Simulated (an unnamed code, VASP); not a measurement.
# CuS: VASP beside the unnamed code, part 2 of 2

Aim: how closely do two programs agree when they are given the same cell, functional and k mesh? The cell is taken from a series of runs on this material, whose earlier steps may have relaxed, scaled, displaced or heated it; both programs get it as it stands.

VASP 6.6.1 and the unnamed code.

So far. Step 3 (unnamed code: single point, LDA, pair 1): The run ends at a pressure of -4.99 GPa.

### Step 6. VASP: single point, LDA, pair 2 (continued)

Level of this step: LDA, no spin polarisation; plane waves and PAW (Cu, S) (VASP).

Numbers of over 12 decimals in the logs are rounded to 6 here.

From OUTCAR (step 6):

```text
  Total        0.0222270      0.0222270      0.0222270      0.0000000      0.0000000      0.0000000
  in kB        1.1029607      1.1029607      1.1029607      0.0000000      0.0000000      0.0000000
  external PRESSURE =       1.1029607 kB  Pullay stress =       0.0000000 kB

 POSITION                                       TOTAL-FORCE (eV/Angst)
 -----------------------------------------------------------------------------------
     -1.26368     -1.26368     -1.26368         0.000000      0.000000      0.000000
      0.00000      0.00000      0.00000        -0.000000     -0.000000     -0.000000
 -----------------------------------------------------------------------------------
    total drift:                               -0.000000     -0.000001     -0.000001

  FREE ENERGIE OF THE ION-ELECTRON SYSTEM (eV)
  ---------------------------------------------------
  free  energy   TOTEN  =        -9.8538964170 eV

  energy  without entropy=       -9.8496278634  energy(sigma->0) =       -9.85176214

[... 3 further parts left out ...]
[key lines of the parts left out:]
E-fermi :   5.1323
```

The run ends at a pressure of 0.11 GPa.

### Step 7. Differences

What differs besides the data sets and the points named for the pairs above, as far as they apply: the data sets hold 25 valence electrons in the unnamed code (on its default PAW (the set named soft_2) files) and 17 in VASP. Total energies have different zeros and are not compared.

The two programs side by side:

```csv
quantity,unnamed code,VASP,difference
pressure (GPa),0.89,0.11,+0.78
```

### Step 8. VASP: single point, LDA, pair 3

A single point gives forces, pressure and levels at one fixed geometry, so differences don't come from the geometry; what else differs is listed under the comparison. The cell compared in this pair holds 33.32 Å³, against 32.29 Å³ for the pair before.

File INCAR:

```
SYSTEM = CuS
PREC = Accurate
ENCUT = 600
EDIFF = 1E-06
NELM = 120
ISMEAR = 0
SIGMA = 0.08
LREAL = .FALSE.
ALGO = Normal
GGA = PW92
NBANDS = 14
LASPH = .TRUE.
LORBIT = 11
LWAVE = .FALSE.
LCHARG = .FALSE.
ISIF = 2
GGA_COMPAT = .FALSE.
```

File POSCAR:

```
CuS
1.0
   -2.5539674179     -2.5539674179      0.0000000000
   -2.5539674179      0.0000000000     -2.5539674179
    0.0000000000     -2.5539674179     -2.5539674179
Cu S
1 1
Direct
    0.2500000000      0.2500000000      0.2500000000
    0.0000000000      0.0000000000      0.0000000000
```

File KPOINTS:

```
Automatic mesh
0
Gamma
12 12 12
0 0 0
```

PAW data sets: Cu and S (LDA family, release 64).

Started as:

```bash
mpirun -np 1 vasp_std
```

Log:

```text
[... set-up lines as in an earlier step ...]
 entering main loop
       N       E                     dE             d eps       ncg     rms          rms(c)
DAV:   1     0.926697643535E+02    0.92670E+02   -0.81331E+03  2038   0.170E+03
DAV:   2    -0.408359940415E+01   -0.96753E+02   -0.88274E+02  2094   0.287E+02
DAV:   3    -0.114837637597E+02   -0.74002E+01   -0.70182E+01  2672   0.789E+01
DAV:   4    -0.116974915703E+02   -0.21373E+00   -0.21338E+00  2274   0.124E+01
[...]
DAV:  15    -0.985031686288E+01    0.14437E-04   -0.11238E-05  3114   0.869E-02    0.486E-02
DAV:  16    -0.985031254148E+01    0.43214E-05   -0.96924E-06  3184   0.667E-02    0.257E-02
DAV:  17    -0.985031189359E+01    0.64789E-06   -0.14395E-06  1170   0.344E-02
   1 F= -.98503119E+01 E0= -.98480748E+01  d E =-.447416E-02
```

Hardware: 1 MPI rank of Intel Xeon Platinum 8124M at 3.00GHz (Skylake/Cascade Lake), shared host.

Parts of OUTCAR (step 8):

```text
  Total       -0.4740736     -0.4740736     -0.4740736     -0.0000000      0.0000000      0.0000000
  in kB      -22.7971357    -22.7971357    -22.7971357     -0.0000000      0.0000000      0.0000000
  external PRESSURE =     -22.7971357 kB  Pullay stress =       0.0000000 kB

 POSITION                                       TOTAL-FORCE (eV/Angst)
 -----------------------------------------------------------------------------------
     -1.27698     -1.27698     -1.27698         0.000000      0.000000     -0.000000
      0.00000      0.00000      0.00000        -0.000000     -0.000000      0.000000
 -----------------------------------------------------------------------------------
    total drift:                               -0.000001     -0.000001     -0.000001

  FREE ENERGIE OF THE ION-ELECTRON SYSTEM (eV)
  ---------------------------------------------------
  free  energy   TOTEN  =        -9.8503118936 eV

  energy  without entropy=       -9.8458377384  energy(sigma->0) =       -9.84807482

[... 1 part as in an earlier step ...]

[... 2 further parts left out ...]
[key lines of the parts left out:]
E-fermi :   4.7589
```

The run ends at a pressure of -2.28 GPa.

### Step 9. The unnamed code: single point, LDA, pair 3

The same cell, functional (in two slightly different forms), mesh and smearing now go to the unnamed code, which takes its cutoff from its data sets.

The cell is taken from a series of runs on this material, whose earlier steps may have relaxed, scaled, displaced or heated it; both programs get it as it stands.

File input.yaml:

```yaml
crystal:
  lattice:
    - [-2.5539674179, -2.5539674179, 0.0]
    - [-2.5539674179, 0.0, -2.5539674179]
    - [0.0, -2.5539674179, -2.5539674179]
  atoms:
    - { symbol: Cu, position: [0.25, 0.25, 0.25] }
    - { symbol: S, position: [0.0, 0.0, 0.0] }
kpoints:
  mp_grid: { grid: [12, 12, 12] }
  band_path:
    path:
      - [[0.0, 0.0, 0.0], [-0.5, -0.5, 0.0], [-0.375, -0.375, 0.25]]
      - [[-0.375, 0.0, 0.375], [0.0, 0.0, 0.0], [0.0, 0.0, 0.5], [-0.5, -0.25, 0.25], [-0.5, -0.5, 0.0]]
    npoints: 10
hamiltonian:
  xc: lda
scf:
  occupations: { method: gaussian, width: 0.08 }
  n_extra_bands: 19
  max_iter: 150
output:
  eigenvalues: true
  forces: true
  stress: true
  fatbands: true
```

Started as:

```bash
dft run input.yaml --threads 4 --pin off --max-ram 9216MiB --backend cpu --events-out ev --progress --plain --runs-dir out
```

Log:

```text
[...]
Crystal: 2 atoms, lattice volume = 33.318 Å³
Basis set: ecut = 420 eV, 645 PW (Γ)
Bands: 32, of which v1, the nominal top of the filled ones, is band 13 counted from 1 (12 counted from 0)
Symmetry: 24 space group operations
[...]
k-points: 72 of 1728 (time reversal used)
[...]
k-point 0: bands = [... 9 lower, 5.8498, 10.0203, 10.0203, 10.0203, 12.1659, 15.7741, 15.7741, 15.7741, ... 15 higher]
  k-point 1: bands = [... 9 lower, 5.8449, 9.4866, 9.9271, 9.9271, 12.5970, 15.7409, 15.9228, 15.9228, ... 15 higher]
  k-point 2: bands = [... 9 lower, 5.8370, 8.4908, 9.6870, 9.6870, 13.1972, 15.8908, 16.2584, 16.2584, ... 15 higher]
  k-point 71: bands = [... 9 lower, 5.9610, 6.1326, 6.4393, 7.3716, 15.0380, 16.4097, 17.3968, 17.6175, ... 15 higher]
[key lines of the parts left out:]
SCF converged after 7 iterations
Free energy (F): -7425.714744 eV
Fermi energy:    8.666737 eV
P = ⅓ Tr σ = -2.4145 GPa (-24.145 kbar)
```

Wall time 3.3 s (4 threads of Arm Neoverse V1, shared host); peak memory 0.38 GiB.

### Step 10. Differences

What differs besides the data sets and the points named for the pairs above, as far as they apply: the data sets hold 25 valence electrons in the unnamed code (on its default PAW (the set named soft_2) files) and 17 in VASP. Total energies have different zeros and are not compared.

Both answers:

```csv
quantity,unnamed code,VASP,difference
pressure (GPa),-2.41,-2.28,-0.13
```

### Step 11. Results

```yaml
difference_in_pressure_single_point_lda_pair_1: 0.34 GPa
difference_in_pressure_single_point_lda_pair_2: 0.78 GPa
difference_in_pressure_single_point_lda_pair_3: -0.13 GPa
```

The difference in pressure is 0.78 GPa (single point, LDA, pair 2), within the 1 GPa picked in this series as the mark of a large difference. The data sets hold unlike numbers of valence electrons (25 in the unnamed code and 17 in VASP), so part of the differences comes from the potentials. 1 further run of this series is not shown here. How closely two codes agree says nothing of how well the functional describes the real material.

### Going back: the electronic cycle stopped too early

The electronic cycle of VASP's single point of CuS at LDA with 16.14 Å³ of cell an atom ended like this:

```text
DAV:  12    -0.985392499581E+01    0.29777E-04   -0.28357E-04  2472   0.616E-01    0.117E-01
DAV:  13    -0.985389677524E+01    0.28221E-04   -0.22314E-05  3204   0.147E-01    0.743E-02
DAV:  14    -0.985389641698E+01    0.35825E-06   -0.25578E-06  2026   0.121E-02
```

It met EDIFF = 1e-06 eV while the density's residual, rms(c) in the last column, was still 0.0074. EDIFF only tests the change in energy from one step to the next, and that can pause while the density is still moving.

The rerun has a tighter EDIFF. Changes to INCAR:

```diff
-EDIFF = 1E-06
+EDIFF = 1E-09
-NELM = 120
+NELM = 300
+KPAR = 2
```

KPAR shares the k points among the ranks. Started by `mpirun -np 2 vasp_std`, it ends with:

```text
DAV:  23    -0.985387880227E+01    0.61903E-07   -0.52113E-08  2954   0.421E-03    0.109E-03
DAV:  24    -0.985387878998E+01    0.12296E-07   -0.35765E-08  3108   0.170E-03    0.602E-04
DAV:  25    -0.985387878936E+01    0.61391E-09   -0.28004E-09  2360   0.763E-04
   1 F= -.98538788E+01 E0= -.98517471E+01  d E =-.426347E-02
```

The runs of the test:

| run | EDIFF (eV) | last rms(c) | energy (eV) | pressure (GPa) |
| --- | --- | --- | --- | --- |
| first run | 1e-06 | 7.4e-03 | -9.8518 | 0.11 |
| the same again | 1e-06 | 7.4e-03 | -9.8518 | 0.11 |
| test | 1e-08 | 2.8e-04 | -9.8517 | 1.11 |
| rerun | 1e-09 | 6.0e-05 | -9.8517 | 1.12 |

The last step of the series changes these results by at most 0.0001 eV and 0.02 GPa, which is about how well the rerun is converged in this setting. The first run was on 1 MPI rank of Intel Xeon Platinum 8124M at 3.00GHz (Skylake/Cascade Lake), shared host. The new runs used another build of VASP 6.6.1, on 2 MPI ranks of AMD EPYC (Zen 4) in a virtual machine, shared host.

The pressure goes from 0.11 to 1.12 GPa. These values supersede the first ones. Other numbers and conclusions above still rest on the first settings, and may be off too.

Beside the unnamed code, whose run is unchanged (differences are the unnamed code less VASP):

| quantity | unnamed code | VASP, first | VASP, rerun | difference, first | difference, rerun |
| --- | --- | --- | --- | --- | --- |
| pressure (GPa) | 0.89 | 0.11 | 1.12 | +0.78 | -0.23 |

The rerun lies closer to the unnamed code, so VASP's set-up was at least part of the first difference there.

[Lines on the potential files, build, host, timing and source positions are cut from VASP's logs without a mark.]

[Logs are printed without paths, hosts, clocks, repeated set-up lines and the standing remarks that a program may print on its own settings, such as how far it seeks lower states.]

[Hosts, paths, dates, database ids (printed as entryN), source tags and the programs' standing remarks are cut or masked in the printed files.]
